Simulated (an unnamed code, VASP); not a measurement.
# Cross-check of SiSe2 between VASP and the unnamed code, part 2 of 2

Aim: how closely do two programs agree when they are given the same cell, functional and k mesh? The cell is taken from a series of runs on this material, whose earlier steps may have relaxed, scaled, displaced or heated it; both programs get it as it stands.

VASP 6.6.1 and the unnamed code.

So far: Set-up; VASP: zone-centre phonons, PBE.

**3. The unnamed code: zone-centre phonons, PBE**

Level of this step: the unnamed code beside VASP: Kohn-Sham DFT, plane waves, PBE (unnamed code).

The unnamed code runs on its PAW soft_1 files.

The same cell, functional, mesh and smearing now go to the unnamed code, which takes its cutoff from its data sets.

input.yaml reads:

```yaml
crystal:
  lattice:
    - [3.4359137026, 0.0, 0.0]
    - [-1.7179568513, 2.9755885516, 0.0]
    - [0.0, 0.0, 30.46]
  atoms:
    - { symbol: Si, position: [0.3333333333, 0.6666666667, 0.3282994091] }
    - { symbol: Se, position: [0.6666666667, 0.3333333333, 0.3806015592] }
    - { symbol: Se, position: [0.6666666667, 0.3333333333, 0.275997259] }
  periodic: [true, true, false]
kpoints:
  mp_grid: { grid: [15, 15, 1] }
hamiltonian:
  xc: pbe
  pseudopotentials: { kind: paw, paw: { folder: soft_1 } }
scf:
  occupations: { method: methfessel_paxton, width: 0.2 }
output:
  eigenvalues: true
phonons:
  method: dfpt
```

The run is started by

```
$ dft run input.yaml --threads 4 --pin off --max-ram 16384MiB --backend cpu --events-out ev --progress --plain --runs-dir out
```

Numbers of over 12 decimals in the logs are rounded to 6 here.

What it wrote:

```text
Warning: crystal.symmetry: narrowed to the stabiliser of the run's FFT grids — unitary ops 12 → 6. A phonons.method: dfpt run fills in the rows of the dynamical matrix that it does not solve by its symmetry operations, which is exact only for operations that map its FFT grids onto themselves: filled in by any other, the frequencies could depend on the order in which like atoms are typed, or, by more than the grids' own error, on where the crystal sits among the grids' points. Excluded: 6 operations. The run can therefore solve more perturbations, solve them on more k-points, or both, and cost more. [rest of the remark cut]
Engine: dft, aarch64-unknown-linux-gnu
Pseudopotentials: kind: paw
Pseudopotential: Si, paw, valence charge 4, recommended cutoff 420 eV (normal), soft_1/Si.paw
Pseudopotential: Se, paw, valence charge 16, recommended cutoff 420 eV (normal), soft_1/Se.paw
Functional definition: PBE
  parameter kappa = 0.804
  parameter beta = 0.066725
  exchange = pbe_x(kappa = kappa, mu = beta*pi^2/3)
  correlation = pbe_c(beta = beta)
Crystal: 3 atoms, lattice volume = 311.419 Å³
Basis set: ecut = 420 eV, 6065 PW (Γ), exchange–correlation on 48×48×432 points (8 copies of the dense FFT grid, shifted against one another)
Bands: 22, of which v1, the nominal top of the filled ones, is band 18 counted from 1 (17 counted from 0)
Symmetry: 12 space group operations
k-points: 64 of 225 (irreducible under 2 space group operations, time reversal used)
Non-local potential: Si, projectors of the file, l = 0: 2, l = 1: 2, l = 2: 1
Non-local potential: Se, projectors of the file, l = 0: 2, l = 1: 2, l = 2: 3, l = 3: 1
PAW form: soft (Blöchl's): semilocal exchange-correlation on the pseudo side does not see the compensation charge
PAW one-centre angular grid: Si, 110 points (default); XC on 64 Gauss nodes
PAW one-centre angular grid: Se, 590 points (default); XC on 64 Gauss nodes
Initial density: superposition of atomic densities (neutral atoms: chi_scale 0, normalization atom)
Initial wavefunctions: pseudopotential atomic-orbital guess
Functional: x = pbe(κ = 0.804, μ = 0.219515), c = pbe(β = 0.066725)
iter 1 solved again at ethr=1.83e-3 eV; its pass at ethr=3.10e-3 eV (dr2=6.58e-1 eV) is discarded
SCF iter   1: F=—  HF=-11573.929997 eV  |F-HF|=—  |Δ(HF+E_count)|=         —  Δρ=1.41e-2  dr2=6.63e-1  ethr=1.83e-3  ⟨swp⟩=1.3  Hψ=11898  notcnv=0
preconditioner: auto → LDOS  [metal: Δε(μ)=0.079 eV  Ē_g=9.448 eV  σ=0.200 eV  W_gap=0.31  n_scr=18 (ndim 8)  ℏωp=8.4 eV  f_vac=0.762  D(μ)=1.23/eV (n_scr^D=8)  β→1.0]
SCF iter   2: F=—  HF=-11573.794225 eV  |F-HF|=—  |Δ(HF+E_count)|=   1.36e-1  S|Δr|=    0.00e0  Δρ=4.24e-3  dr2=1.00e-1  ethr=1.83e-3  ⟨swp⟩=3.3  Hψ=3018  notcnv=0
SCF iter   3: F=—  HF=-11573.773693 eV  |F-HF|=—  |Δ(HF+E_count)|=   2.05e-2  S|Δr|=    0.00e0  Δρ=1.63e-3  dr2=2.08e-2  ethr=2.79e-4  ⟨swp⟩=3.9  Hψ=3611  notcnv=0
SCF iter   4: F=—  HF=-11573.767908 eV  |F-HF|=—  |Δ(HF+E_count)|=   5.78e-3  S|Δr|=    0.00e0  Δρ=3.80e-4  dr2=9.37e-4  ethr=5.77e-5  ⟨swp⟩=3.1  Hψ=2403  notcnv=0
SCF iter   5: F=—  HF=-11573.767655 eV  |F-HF|=—  |Δ(HF+E_count)|=   2.53e-4  S|Δr|=    0.00e0  Δρ=8.20e-5  dr2=5.26e-5  ethr=2.60e-6  ⟨swp⟩=3.5  Hψ=3117  notcnv=0
SCF iter   6: F=—  HF=-11573.767655 eV  |F-HF|=—  |Δ(HF+E_count)|=   2.65e-7  S|Δr|=    0.00e0  Δρ=1.78e-5  dr2=1.40e-6  ethr=1.46e-7  ⟨swp⟩=3.9  Hψ=3234  notcnv=0
SCF iter   7: F=—  HF=-11573.767658 eV  |F-HF|=—  |Δ(HF+E_count)|=   3.23e-6  S|Δr|=    0.00e0  Δρ=3.80e-6  dr2=5.20e-8  ethr=3.90e-9  ⟨swp⟩=3.0  Hψ=3138  notcnv=0
SCF iter   8: F=—  HF=-11573.767658 eV  |F-HF|=—  |Δ(HF+E_count)|=   1.53e-7  S|Δr|=    0.00e0  Δρ=7.70e-7  dr2=2.01e-9  ethr=1.44e-10  ⟨swp⟩=4.0  Hψ=3456  notcnv=0
SCF iter   9: F=—  HF=-11573.767658 eV  |F-HF|=—  |Δ(HF+E_count)|=   1.70e-8  S|Δr|=    0.00e0  Δρ=1.37e-7  dr2=7.15e-11  ethr=5.58e-12  ⟨swp⟩=2.7  Hψ=2121  notcnv=0
SCF iter  10: F=-11573.767658 eV  HF=-11573.767658 eV  |F-HF|=7.82e-11  |Δ(HF+E_count)|=  6.58e-10  S|Δr|=    0.00e0  Δρ=1.57e-8  dr2=7.83e-13  ethr=1.00e-12  ⟨swp⟩=15.8  Hψ=11073  notcnv=0
SCF 1 converged in 10 iterations: F = -11573.767658 eV  dr2 = 7.83e-13
  greatest PAW one-centre occupation: 1.000 electrons in one spin orbital (limit 2), on the Se atom at site 2 (counted from 0), in its partial waves of l = 2
DFPT response loops at Γ: preconditioner auto → none (partly filled bands, converged f_vac=0.765); β = 0.50; Broyden in place of MSR1
SCF converged after 10 iterations
Stability not checked: this state was not tested for a lower state beside it, because cold or Methfessel-Paxton smearing, or corrected tetrahedra, fill the levels in a way that the test cannot read (fill_not_monotonic; see scf.lower_state_search)
Free energy (F): -11573.767658 eV
Harris-Foulkes:  -11573.767658 eV  (|F-HF|=7.82e-11)
Internal energy: -11573.765128 eV  (E = F + TS)
E sigma→0 (E₀):  -11573.767026 eV
Entropy (-TS):   -0.002530 eV (-0.843 meV/atom)
Fermi energy:    -5.212870 eV
--- Per-component energies (eV) ---
  E_band       = -1237.629331
  E_kinetic    = 262.575449
  E_local      = -71974.912572  (includes V_loc(G=0)·N_el)
  E_nonlocal   = -687.540674
  E_hartree    = 35884.229430
  E_xc         = -226.394296
  E_vxc        = -228.230066  (∫ρ·V_xc dr)
  E_paw        = -4771.356604  (= ΣΔE_a)
  E_vpaw       = -377.979550  (= ΣTr[D̂ρ^β])
  E_aug_tail   = -0.000759  (compensation charges beyond the density's cutoff)
  E_ewald      = 29939.634898
  E_smearing   = -0.002530  (= −TS)
  E_closure    = -0.000000  (closes the sum)
  Σ components = -11573.767658   (vs F -11573.767658, Δ=0.00e0)
--- Band table (eV; the first three rows and the last of 64) ---
  k-point 0: bands = [... 14 lower, -6.1868, -6.1868, -4.8014, -4.8014, -4.0614, -1.7275, -1.7275, -1.1110]
  k-point 1: bands = [... 14 lower, -6.8100, -6.3169, -5.2270, -4.8800, -3.6566, -1.8717 (-1.8717°), -1.5630, -0.8479]
  k-point 2: bands = [... 14 lower, -7.6541, -6.6390, -6.1270, -5.0890, -3.3642, -2.0107, -1.1719, -0.4240]
  k-point 63: bands = [... 14 lower, -9.8546, -9.5841, -7.4891, -6.1083, -4.3019, -2.3372, -0.5268, -0.0214]
  ° read free of the cell's end (the report's vacuum.weakly_bound_levels)
--- Phonons (Γ-DFPT): 6 representative perturbations + reference, on 64 of 225 k-points (Σ response iterations 23) ---
  ASR residual: 1.576e-5 → 0.000e0 eV/Å²; symmetrization residual: 6.315e-6 eV/Å²
  The last average, over the group as it would stand without the narrowing to the FFT grids, took up to 7.695e-7 eV/Å² of the zone centre's force constants
  ASR residual per site (eV/Å²): 1.58e-5 3.35e-6 1.97e-6
  Γ frequencies (cm⁻¹): -106.71 -106.71 0.00 0.00 0.00 202.08 202.08 215.96 355.86
  non-analytic LO–TO correction: not included (Born effective charges unavailable; polar crystals: no LO–TO splitting at Γ)
```

It took 80 s on 4 threads of Arm Neoverse V1, shared host; peak memory 1.7 GiB.

**4. Comparison**

Known differences besides the potentials themselves: the unnamed code cuts the interaction across the vacuum, VASP repeats the sheet with a dipole correction (LDIPOL); the data sets hold 36 valence electrons in the unnamed code (on its PAW soft_1 files) and 16 in VASP; the cutoff is 420 eV in the unnamed code and 500 eV in VASP. Total energies have different zeros and are not compared.

Both answers:

| quantity | unnamed code | VASP | difference |
| --- | --- | --- | --- |
| frequency 3 of the sorted lists (cm⁻¹) | 0.0 | -106.7 | +106.7 |

That frequency is where the two lists differ most. Here are all the zone-centre modes by rising frequency (cm⁻¹; imaginary ones negative). Three are rigid translations and should lie at zero:

| program | modes |
| --- | --- |
| unnamed code | -106.7, -106.7, 0.0, 0.0, 0.0, 202.1, 202.1, 216.0, 355.9 |
| VASP | -111.7, -106.7, -106.7, 0.0, 0.0, 203.0, 203.0, 216.8, 343.7 |

Not compared: the zone-centre modes one by one (VASP has an acoustic mode far from zero). Where the cell holds vacuum, a pressure given here is an average over it and none of the material.

**5. Results**

```yaml
difference_in_frequency_3_of_the_sorted_lists_zone_centre_phonons_pbe: 107 cm⁻¹
```

What this shows: The difference in frequency 3 of the sorted lists is 107 cm⁻¹ (zone-centre phonons, PBE). The data sets hold unlike numbers of valence electrons (36 in the unnamed code and 16 in VASP), so part of the differences may come from the potentials. What causes the difference of the zone-centre phonons, PBE pair stays open here. Such differences can come from data sets, numerical settings and the points named under the comparisons, not from the functional's error against experiment.

**Rerun: the dipole correction in a response run**

The run discussed here is from an earlier part, so its input isn't shown above.

The input of VASP's phonon run of SiSe2 at PBE combines linear response (IBRION = 8) with the dipole correction (LDIPOL). VASP doesn't warn of that, but in this version the combination can spoil the modes that move atoms along the normal. The modes show it: a free slab can be moved in any direction at no cost, so three of them must be zero, yet only two lie within 10 cm⁻¹ of zero.

The rerun leaves the dipole correction out. Changes to INCAR:

```diff
-LDIPOL = .TRUE.
-IDIPOL = 3
-DIPOL = 0.5 0.5 0.328
-LVHAR = .TRUE.
-KPAR = 2
+KPAR = 8
```

KPAR shares the k points among the ranks. Before and after:

| run | LDIPOL |
| --- | --- |
| first run | on |
| rerun | off |
| finite displacements | on |

The modes in cm⁻¹, with imaginary ones negative and each column sorted, so that a row need not be the same vibration throughout:

| no. | first run | rerun | finite displacements | unnamed code, unchanged |
| --- | --- | --- | --- | --- |
| 1 | -111.7 | -106.7 | -106.7 | -106.7 |
| 2 | -106.7 | -106.7 | -106.7 | -106.7 |
| 3 | -106.7 | 0.0 | -0.1 | 0.0 |
| 4 | 0.0 | 0.0 | 0.0 | 0.0 |
| 5 | 0.0 | 0.0 | 0.0 | 0.0 |
| 6 | 203.0 | 203.0 | 203.0 | 202.1 |
| 7 | 203.0 | 203.0 | 203.0 | 202.1 |
| 8 | 216.8 | 216.6 | 216.6 | 216.0 |
| 9 | 343.7 | 355.8 | 356.2 | 355.9 |

Finite displacements (IBRION = 6) are an independent check, and do work with the dipole correction. Row by row, the rerun and that check differ by at most 0.5 cm⁻¹. Differences are taken before rounding. The first run was on 2 MPI ranks of Intel Xeon Platinum 8259CL at 2.50GHz (Skylake/Cascade Lake), shared host. The new runs used another build of VASP 6.6.1, on 8 MPI ranks of AMD EPYC (Zen 3) in a virtual machine, shared host.

Row by row, the first run and the rerun differ most at no. 1 (-111.7 against -106.7 cm⁻¹), no. 3 (-106.7 against 0.0 cm⁻¹) and no. 9 (343.7 against 355.8 cm⁻¹). Row by row, the rerun and the unnamed code differ by at most 1.0 cm⁻¹. The new values replace the first ones. The other numbers above are still those of the first settings.

[Lines on the potential files, build, host, timing and source positions are cut from VASP's logs without a mark.]

[Logs are printed without paths, hosts, clocks, repeated set-up lines and the standing remarks that a program may print on its own settings, such as how far it seeks lower states.]

[Hosts, paths, dates, database ids (printed as entryN), source tags and the programs' standing remarks are cut or masked in the printed files.]

[VASP runs that did not converge can be left out without a line of their own.]
